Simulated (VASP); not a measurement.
# InP (Pm-3m) in VASP: vibrations by perturbation theory with PBE

Aim: the vibrations by perturbation theory of InP with PBE.

Everything below comes from runs of VASP 6.6.1. Logs are shortened: lines on timing, memory, paths and dates and some standing lists are left out, and cuts for length are marked.

### 1 The cell of the first run

It takes space group Pm-3m (No. 221, cubic). The conventional cell has a = 3.378 Å, b = 3.378 Å, c = 3.378 Å, α = 90.00°, β = 90.00°, γ = 90.00°. In (site symmetry m-3m) has 8 P at 2.93 Å and 6 In at 3.38 Å within 3.9 Å. Within 3.9 Å of P (site symmetry m-3m) lie 8 In at 2.93 Å and 6 P at 3.38 Å.

### 2 Vibrations by perturbation theory, PBE

File INCAR:

```
PREC     = Accurate       # precision mode
ENCUT    = 520            # plane-wave cutoff, eV
EDIFF    = 1E-8           # SCF threshold, eV
ISMEAR   = -1             # smearing method
SIGMA    = 0.15           # smearing width, eV
LREAL    = False          # projectors in reciprocal space
LASPH    = True           # aspherical terms in the spheres
NELM     = 60             # most SCF steps
ALGO     = Normal         # electronic algorithm
ISIF     = 2              # what is computed and relaxed
LWAVE    = False          # write WAVECAR
LCHARG   = True           # write CHGCAR
GGA      = PE             # functional
IBRION   = 8              # ionic algorithm
NSW      = 1              # ionic steps
```

File KPOINTS:

```
regular mesh
0
Gamma
  12 12 12
```

File POSCAR:

```
InP
1.0
    3.3776000000      0.0000000000      0.0000000000
    0.0000000000      3.3776000000      0.0000000000
    0.0000000000      0.0000000000      3.3776000000
In P
1 1
Direct
    0.0000000000      0.0000000000      0.0000000000
    0.5000000000      0.5000000000      0.5000000000
```

Potentials or basis: VASP PAW PBE potentials, release 64 (In_d, P).

On the command line:

```console
> cat potpaw_PBE.64/In_d/POTCAR potpaw_PBE.64/P/POTCAR > POTCAR
> mpirun -np 1 vasp_std > vasp.out
```

OUTCAR:

```text
PREC = Accurate
   ENCUT = 520
   EDIFF = 1E-8
   ISMEAR = -1
   LREAL = False
   LASPH = True
   NELM = 60
   ISIF = 2
   GGA = PE
   IBRION = 8
   NSW = 1

 ion  position               nearest neighbor table
   1  0.000  0.000  0.000-   2 2.93   2 2.93   2 2.93   2 2.93   2 2.93   2 2.93   2 2.93   2 2.93

   2  0.500  0.500  0.500-   1 2.93   1 2.93   1 2.93   1 2.93   1 2.93   1 2.93   1 2.93   1 2.93

  LATTYP: Found a simple cubic cell.
 ALAT       =     3.3776000000

  Lattice vectors:

 A1 = (   3.3776000000,   0.0000000000,   0.0000000000)
 A2 = (   0.0000000000,   3.3776000000,   0.0000000000)
 A3 = (   0.0000000000,   0.0000000000,   3.3776000000)

Analysis of symmetry for initial positions (statically):
=====================================================================
 Subroutine PRICEL returns:
 Original cell was already a primitive cell.

 Routine SETGRP: Setting up the symmetry group for a
 simple cubic supercell.

 Subroutine GETGRP returns: Found 48 space group operations
 (whereof 48 operations were pure point group operations)
 out of a pool of 48 trial point group operations.

The static configuration has the point symmetry O_h .

Analysis of symmetry for dynamics (positions and initial velocities):
=====================================================================
 Subroutine PRICEL returns:
 Original cell was already a primitive cell.

 Routine SETGRP: Setting up the symmetry group for a
 simple cubic supercell.

 Subroutine GETGRP returns: Found 48 space group operations
 (whereof 48 operations were pure point group operations)
 out of a pool of 48 trial point group operations.

The dynamic configuration has the point symmetry O_h .

 Subroutine INISYM returns: Found 48 space group operations
 (whereof 48 operations are pure point group operations),
 and found     1 'primitive' translations

----------------------------------------------------------------------------------------

                                     Primitive cell

  volume of cell :      38.5323

  direct lattice vectors                    reciprocal lattice vectors
     3.377600000  0.000000000  0.000000000     0.296068214  0.000000000  0.000000000
     0.000000000  3.377600000  0.000000000     0.000000000  0.296068214  0.000000000
     0.000000000  0.000000000  3.377600000     0.000000000  0.000000000  0.296068214

  length of vectors
     3.377600000  3.377600000  3.377600000     0.296068214  0.296068214  0.296068214

  position of ions in fractional coordinates (direct lattice)
     0.000000000  0.000000000  0.000000000
     0.500000000  0.500000000  0.500000000

  ion indices of the primitive-cell ions
   primitive index   ion index
                 1           1
                 2           2

----------------------------------------------------------------------------------------

 KPOINTS: regular mesh

Automatic generation of k-mesh.
 Grid dimensions read from file:
 generate k-points for:   12   12   12

 Generating k-lattice:

  Cartesian coordinates                     Fractional coordinates (reciprocal lattice)
     0.024672351  0.000000000  0.000000000     0.083333333  0.000000000  0.000000000
     0.000000000  0.024672351  0.000000000     0.000000000  0.083333333  0.000000000
     0.000000000  0.000000000  0.024672351     0.000000000  0.000000000  0.083333333

  Length of vectors
     0.024672351  0.024672351  0.024672351

[... 83 lines left out ...]
   LRPA    =     F    only Hartree local field effects (RPA)
 non-spin polarized calculation
  energy-cutoff  :      520.00
  volume of cell :       38.53
 maximum number of plane-waves:      1064
 NGX is ok and might be reduce to    28
   NGX = 13   NGY = 13   NGZ = 13

--------------------------------------- Ionic step        1  -------------------------------------------

 number of electron      17.9999996 magnetization

 Free energy of the ion-electron system (eV)
  ---------------------------------------------------
  ext. energy  EPLUGINS =         0.00000000
  ---------------------------------------------------
  free energy    TOTEN  =        -7.20574042 eV

  energy without entropy =       -7.11719576  energy(sigma->0) =       -7.16146809

 E-fermi :   8.6296     XC(G=0): -10.9996

 val. band max:        8.6059544060   @ k =   0.3333   0.2500   0.0833
 cond. band min:       8.6374133249   @ k =   0.5000   0.0833   0.0000
 fundamental gap:      0.0314589189
 Fermi energy:         8.6295757992

 k-point     1 :       0.0000    0.0000    0.0000
  band No.  band energies     occupation
      1      -6.0132      2.00000
      2      -6.0132      2.00000
      3      -5.6878      2.00000
      4      -5.6878      2.00000
      5      -5.6878      2.00000
      6      -4.3123      2.00000
      7       7.4133      1.99940
      8       7.6806      1.99643
      9       7.6806      1.99643
     10       7.6806      1.99643
     11      13.2954      0.00000
     12      13.2954      0.00000
     13      19.2075      0.00000
[... 354 lines left out ...]
  band No.  band energies     occupation
      1      -6.0465      2.00000
      2      -5.8905      2.00000
      3      -5.7806      2.00000
      4      -5.7560      2.00000
      5      -5.6410      2.00000
      6      -1.2436      2.00000
      7       2.5277      2.00000
      8       4.4020      2.00000
      9       7.3752      1.99953
     10       9.6775      0.00185
     11      13.8990      0.00000
     12      15.6525      0.00000
     13      15.7499      0.00000

 [... further k-points ...]

------------------------ aborting loop because EDIFF is reached ----------------------------------------

  FORCE on cell =-STRESS in cart. coord.  units (eV):
  Direction    XX          YY          ZZ          XY          YZ          ZX
  --------------------------------------------------------------------------------------
  -------------------------------------------------------------------------------------
  Total        1.1288775      1.1288775      1.1288775      0.0000000      0.0000000     -0.0000000
  in kB       46.9388818     46.9388818     46.9388818      0.0000000      0.0000000     -0.0000000
  external PRESSURE =      46.9388818 kB  Pullay stress =       0.0000000 kB

 VOLUME and BASIS-vectors are now :
 -----------------------------------------------------------------------------
  energy-cutoff  :      520.00
  volume of cell :       38.53
      direct lattice vectors                 reciprocal lattice vectors
     3.377600000  0.000000000  0.000000000     0.296068214  0.000000000  0.000000000
     0.000000000  3.377600000  0.000000000     0.000000000  0.296068214  0.000000000
     0.000000000  0.000000000  3.377600000     0.000000000  0.000000000  0.296068214

 POSITION                                       TOTAL-FORCE (eV/Angst)
 -----------------------------------------------------------------------------------
      0.00000      0.00000      0.00000         0.000000      0.000000      0.000000
      1.68880      1.68880      1.68880         0.000000      0.000000      0.000000
 -----------------------------------------------------------------------------------
    total drift:                               -0.000000      0.000000     -0.000000

  FREE ENERGIE OF THE ION-ELECTRON SYSTEM (eV)
  ---------------------------------------------------
  free  energy   TOTEN  =        -7.2057404162 eV

  energy  without entropy=       -7.1171957557  energy(sigma->0) =       -7.16146809

[... ionic steps 2 to 3 ...]

--------------------------------------- Ionic step        4  -------------------------------------------

------------------------ aborting loop because EDIFF is reached ----------------------------------------

[... ionic steps 5 to 6 ...]

--------------------------------------- Ionic step        7  -------------------------------------------

 Free energy of the ion-electron system (eV)
  ---------------------------------------------------
  ---------------------------------------------------
  free energy    TOTEN  =        -0.04473034 eV

  energy without entropy =       -0.04473034

------------------------ aborting loop because EDIFF is reached ----------------------------------------

 INTERNAL STRAIN TENSOR  FOR ION    2  DIRECTION 1   (eV/Angst):
 -----------------------------------------------------------------------------
    -0.05962  0.00000 -0.00000
     0.00000  0.02945 -0.00000
     0.00000 -0.00000  0.02945

 INTERNAL STRAIN TENSOR FOR ION    2 for displacements in x,y,z  (eV/Angst):
          X           Y           Z          XY          YZ          ZX
  --------------------------------------------------------------------------------
  x     0.00000     0.00000     0.00000     0.00000     0.00000     0.00000
  y     0.00000     0.00000     0.00000     0.00000     0.00000     0.00000
  z     0.00000     0.00000     0.00000     0.00000     0.00000     0.00000

 SECOND DERIVATIVES (NOT SYMMETRIZED)
 ------------------------------------
               1X          1Y          1Z          2X          2Y          2Z
  1X    -1.404117    0.000000    0.000000    1.404117   -0.000000    0.000000
  1Y     0.000000   -1.404117   -0.000000   -0.000000    1.404117    0.000000
  1Z     0.000000    0.000000   -1.404117   -0.000000   -0.000000    1.404117
  2X     1.440688   -0.000000    0.000000   -1.440688    0.000000    0.000000
  2Y     0.000000    1.440688   -0.000000   -0.000000   -1.440688    0.000000
  2Z    -0.000000    0.000000    1.440688    0.000000    0.000000   -1.440688

 Eigenvectors and eigenvalues of the dynamical matrix
 ----------------------------------------------------

   1 f  =    3.789045 THz    23.807273 2PiTHz  126.388941 cm-1    15.670225 meV
             X         Y         Z           dx          dy          dz
      0.000000  0.000000  0.000000     0.000000    0.456285    0.000000
      1.688800  1.688800  1.688800     0.000000   -0.889834    0.000000
[... 21 lines left out ...]
   6 f/i=    0.019777 THz     0.124264 2PiTHz    0.659698 cm-1     0.081792 meV
             X         Y         Z           dx          dy          dz
      0.000000  0.000000  0.000000    -0.000000    0.000000    0.889834
      1.688800  1.688800  1.688800     0.000000    0.000000    0.456285

--------------------------------------------------------------------------------------------------------

 ELASTIC MODULI CONTR FROM IONIC RELAXATION (kBar)
 Direction    XX          YY          ZZ          XY          YZ          ZX
 --------------------------------------------------------------------------------
 XX           0.0000      0.0000      0.0000      0.0000      0.0000      0.0000
 YY           0.0000      0.0000      0.0000      0.0000      0.0000      0.0000
 ZZ           0.0000      0.0000      0.0000      0.0000      0.0000      0.0000
 XY           0.0000      0.0000      0.0000      0.0000      0.0000      0.0000
 YZ           0.0000      0.0000      0.0000      0.0000      0.0000      0.0000
 ZX           0.0000      0.0000      0.0000      0.0000      0.0000      0.0000
 --------------------------------------------------------------------------------
```

It took 8.8 min on 1 thread of Intel Xeon 8259CL, shared host; peak memory 0.38 GiB.

What came out:

```
Highest phonon frequency at Γ, LO-TO splitting left out : 126 cm⁻¹
```

Phonon frequencies in cm⁻¹ (negative: imaginary):
| q point | frequencies |
| --- | --- |
| (0.000, 0.000, 0.000) | -1 -1 -1 126 126 126 |

Caveat: the cell stands under pressure or tension, which shifts response properties; spin-orbit coupling is left out, which moves the levels of the heavy elements.

Checking the settings:

There is a warning in the output of the VASP run above:

```
Your highest band is occupied at some k-points! Unless you are
performing a calculation for an insulator or semiconductor, without
unoccupied bands, you have included TOO FEW BANDS!! Please increase
the parameter NBANDS in file INCAR to ensure that the highest band
is unoccupied at all k-points. It is always recommended to include
a few unoccupied bands to accelerate the convergence of
molecular-dynamics runs (even for insulators or semiconductors),
since the presence of unoccupied bands improves wavefunction
prediction and helps to suppress 'band-crossings'.
```

With 13 bands the highest one wasn't always empty. A run without an empty band can't tell whether further states should be occupied, and if they should, its results are off.

The run was repeated with this line in the INCAR, and nothing else changed:

```
NBANDS = 19
```

The warning no longer appears.

|  | first run | second run |
| --- | --- | --- |
| lowest mode of the calculated cell (cm⁻¹) | -1 | -1 |
| highest mode of the calculated cell (cm⁻¹) | 126 | 126 |

A negative frequency stands for an imaginary one. Here the values hardly move, which could only be known by checking.

Both runs used VASP 6.6.1, the later one in a build with local bug fixes. The second took 245 s on one core of an Intel Xeon 6975P-C, on a shared host.
